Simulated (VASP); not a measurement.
The system is MgO.

```
Mg O
1.0
     3.20435    0.00000    0.00000
    -1.60218    2.77505    0.00000
     0.00000    0.00000    5.30977
Mg O
2 2
Direct
  0.33333 0.66667 0.00216
  0.66667 0.33333 0.50216
  0.33333 0.66667 0.40244
  0.66667 0.33333 0.90244
```

This cell differs from its parent crystal: ratio of the length along z to the lengths across it x 1.1, volume and fractional coordinates fixed.

Base run:

| Item | Value |
| --- | --- |
| Program | VASP 6.6.1 |
| Functional | LDA |
| Potentials or basis | VASP PAW LDA potentials, release 64 (Mg_sv, O) |
| Cutoff | 600 eV |
| k mesh | 9 × 9 × 6 |
| Occupations | gaussian, width 0.05 eV |
| Spin | no spin polarisation |

Its results: band gap on the k mesh 3.53 eV, direct; pressure -1.3 GPa; largest force 0.713 eV/Å.

**Question.** The run is repeated on the same cell with these changes: potentials or basis from VASP PAW LDA potentials, release 64 (Mg_sv, O) to VASP PAW LDA potentials, release 64 (Mg, O); cutoff from 600 eV to 520 eV; further incar settings from ALGO = Normal; EDIFF = 1e-06; NBANDS = 24 to ALGO = Normal; EDIFF = 1e-07; NBANDS = 16; valence electrons from 32 to 16. What comes out?

**Answer.** Band gap on the k mesh 3.52 eV, direct; pressure -2.5 GPa; largest force 0.723 eV/Å.

Caveats: the cutoff is under 1.25 times the usual one of these potentials, so pressure, stress and relaxed cells hold a basis-set (Pulay) error (some runs).

A k mesh can miss the band edges.

Follow-up:

A setting needs another look in one of the VASP runs behind these results (MgO, LDA, 9×9×6 mesh, Mg_sv). ENCUT = 600 eV leaves little margin over the default cutoff (ENMAX) of the Mg_sv potential. An incomplete basis shows most in the stress, where it acts as a false pressure (Pulay stress), and so also in a relaxed cell. The usual choice for stresses is about 1.3 times the largest ENMAX.

The run was repeated with this line in the INCAR, and nothing else changed:

```
ENCUT = 650
```

|  | first run | second run |
| --- | --- | --- |
| pressure (GPa) | -1.33 | -1.65 |
| gap on the k mesh (eV) | 3.53 | 3.53 |
| largest force on an atom (eV/Å) | 0.713 | 0.714 |

With the change the pressure falls by 0.32 GPa. As far as this setting goes, the second run's values are the better ones. The other settings and the input cell are as before, and weren't tested.

Both runs used VASP 6.6.1, the later one in a build with local bug fixes that don't change this comparison. The second took 25 s on one core of an Intel Xeon 6975P-C, on a shared host.

The runs were started with `mpirun -np 1 vasp_std > vasp.out`.
